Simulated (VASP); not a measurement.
Runs of VASP 6.6.1 on MgS. The structure is that of space group Fm-3m (No. 225), or close to it. The cells are those of the table. 

```tsv
task	potentials or basis	cell	cutoff (eV)	second run	gap on the mesh (eV)	pressure (GPa)
single point	VASP PAW LDA potentials, release 64 (Mg, S)	a = 3.466 Å, angles 60.0°, 2 atoms	520	-	2.92	14.4
single point	VASP PAW LDA potentials, release 64 (Mg, S)	a = 3.574 Å, angles 60.0°, 2 atoms	520	-	2.74	3.4
single point	VASP PAW LDA potentials, release 64 (Mg, S)	a = 3.510 Å, angles 60.0°, 2 atoms	520	-	(d)	(a)
relaxation of cell and atoms	VASP PAW LDA potentials, release 64 (Mg, S)	relaxed to 1 GPa from a = 3.626 Å, angles 60.0°, 2 atoms	600	-	2.69	1.0
relaxation of cell and atoms	VASP PAW LDA potentials, release 64 (Mg, S)	relaxed to 4 GPa from a = 3.626 Å, angles 60.0°, 2 atoms	600	-	2.75	4.0
single point	VASP PAW LDA potentials, release 64 (Mg, S)	a = 3.613 Å, angles 60.0°, 2 atoms	520	-	2.67	(b)
single point	VASP PAW LDA potentials, release 64 (Mg, S)	a = 3.540 Å, angles 60.0°, 2 atoms	520	-	2.80	6.4
single point	VASP PAW LDA potentials, release 64 (Mg_sv, S)	a = 3.613 Å, angles 60.0°, 2 atoms	600	valence_matched	2.71	1.0
relaxation of cell and atoms	VASP PAW LDA potentials, release 64 (Mg, S)	relaxed to 10 GPa from a = 3.626 Å, angles 60.0°, 2 atoms	600	-	2.86	10.0
single point	VASP PAW LDA potentials, release 64 (Mg_sv, S)	a = 3.599 Å, angles 60.0°, 2 atoms	600	valence_matched	2.73	2.0
single point	VASP PAW LDA potentials, release 64 (Mg, S)	a = 3.599 Å, angles 60.0°, 2 atoms	520	-	2.70	(c)
relaxation of cell and atoms	VASP PAW LDA potentials, release 64 (Mg, S)	relaxed to 2 GPa from a = 3.626 Å, angles 60.0°, 2 atoms	600	-	2.71	2.0
```

Alike in all rows: level LDA; no spin polarisation; k mesh 8 × 8 × 8; smearing gaussian 0.01 eV.

Q: Estimate the missing entries.

A: (a) 9.4; (b) 0.4; (c) 1.4; (d) 2.85.

Caveats: the cell is relaxed towards a set pressure, so the enthalpy falls and the energy may rise (some runs); the cutoff is under 1.25 times the usual one of these potentials, so pressure, stress and relaxed cells hold a basis-set (Pulay) error (some runs).

A k mesh can miss the band edges.

The runs don't all hold the same shells in valence.

A closer look at the VASP input:

A setting needs another look in some of the VASP runs behind these results. With these potentials the plane-wave cutoff is too low for an accurate stress. An incomplete basis shows most in the stress, where it acts as a false pressure (Pulay stress), and so also in a relaxed cell. The usual choice for stresses is about 1.3 times the largest ENMAX.

Each run in the table below was done again with the change shown and all else as before. No other runs are compared here.

| run | change | quantity | first run | second run |
| --- | --- | --- | --- | --- |
| MgS, LDA, 8×8×8 mesh, Mg_sv, input cell of 16.48 Å³ per atom | ENCUT 600 → 650 | pressure (GPa) | 2.04 | 1.88 |
| MgS, LDA, 8×8×8 mesh, Mg_sv, input cell of 16.67 Å³ per atom | ENCUT 600 → 650 | pressure (GPa) | 1.02 | 0.87 |

The changes in the table are small in absolute terms, which could only be known by checking.

All runs used VASP 6.6.1, the later ones in a build with local bug fixes that don't change this comparison. The second runs took 5.9 s to 6.9 s each on one core of an Intel Xeon, on a shared host.

The runs were started with `mpirun -np 1 vasp_std > vasp.out`.
